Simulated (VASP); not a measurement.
Set up this calculation in VASP 6.6.1, as the native input.

```
Task                   : relaxation of cell and atoms
Functional             : PBE
Potentials or basis    : VASP PAW PBE potentials, release 64 (Sn_d, As, Se)
Cutoff                 : 500 eV
k mesh                 : 4 × 4 × 4
Occupations            : gaussian, width 0.1 eV
Spin                   : no spin polarisation
Dipole correction      : no
Further INCAR settings : ALGO = Normal; EDIFF = 1e-07; IBRION = 2; EDIFFG = -0.04; NSW = 90; ISIF = 3
```

The structure of Sn2AsSe lies in POSCAR:

```
Sn2AsSe
1.0
    4.4745745500      0.0000000000      0.0000000000
    0.0000000000      4.4745745500      0.0000000000
    0.0000000000      0.0000000000      4.3775354200
Sn As Se
2 1 1
Direct
    0.0000000000      0.5000000000      0.5000000000
    0.5000000000      0.0000000000      0.5000000000
    0.0000000000      0.0000000000      0.0000000000
    0.5000000000      0.5000000000      0.0000000000
```

The cell was generated, and may not be a known phase.

These files were run (other wordings do the same):

INCAR

```
PREC = Accurate
ENCUT = 500
EDIFF = 1E-7
ISMEAR = 0
SIGMA = 0.1
LREAL = False
LASPH = True
NELM = 120
ALGO = Normal
ISIF = 3
LWAVE = False
LCHARG = False
GGA = PE
IBRION = 2
NSW = 90
EDIFFG = -0.04
GGA_COMPAT = False
NELMIN = 4
```

KPOINTS

```
regular mesh
0
Gamma
  4 4 4
```

Potentials or basis: VASP PAW PBE potentials, release 64 (Sn_d, As, Se).

Command:

```console
$ cat potpaw_PBE.64/Sn_d/POTCAR potpaw_PBE.64/As/POTCAR potpaw_PBE.64/Se/POTCAR > POTCAR
$ mpirun -np 1 vasp_std > vasp.out
```

It gave:

- Relaxed volume: 24.17 Å³/atom
- Relaxed cell: a = 5.250 Å, b = 5.250 Å, c = 3.507 Å, α = 90.00°, β = 90.00°, γ = 90.00°
- Space group after relaxing (to 0.1 Å): P4/mmm (No. 123)
- Energy gained by relaxing: 231.6 meV/atom
- Ionic steps: 12
- Pressure after relaxing: 0.0 GPa

Caveat: the highest band isn't always empty, so the run may have too few bands; a cell axis changed by over 15 % at a fixed basis, so the end point is rough.

Run time: 5.8 min on 1 thread of Intel(R) Xeon(R) Processor (Emerald Rapids), with other jobs on the host, peak memory 0.22 GiB.

Checking the settings:

There is a warning in the output of the VASP run above:

```
Your highest band is occupied at some k-points! Unless you are
performing a calculation for an insulator or semiconductor, without
unoccupied bands, you have included TOO FEW BANDS!! Please increase
the parameter NBANDS in file INCAR to ensure that the highest band
is unoccupied at all k-points. It is always recommended to include
a few unoccupied bands to accelerate the convergence of
molecular-dynamics runs (even for insulators or semiconductors),
since the presence of unoccupied bands improves wavefunction
prediction and helps to suppress 'band-crossings'.
```

With 23 bands the highest one wasn't always empty. A run without an empty band can't tell whether further states should be occupied, and if they should, its results are off.

The run was repeated with this line in the INCAR, all else as before:

```
NBANDS = 33
```

The warning no longer appears.

|  | first run | second run |
| --- | --- | --- |
| relaxed volume per atom (Å³) | 24.17 | 24.17 |
| relaxed length of the first cell vector (Å) | 5.250 | 5.250 |
| relaxed length of the third cell vector (Å) | 3.507 | 3.507 |

Here the values hardly move, which could only be known by checking.

Both runs used VASP 6.6.1, the later one in a build with local bug fixes. The second took 263 s on one core of an Intel Xeon 6975P-C, on a shared host.
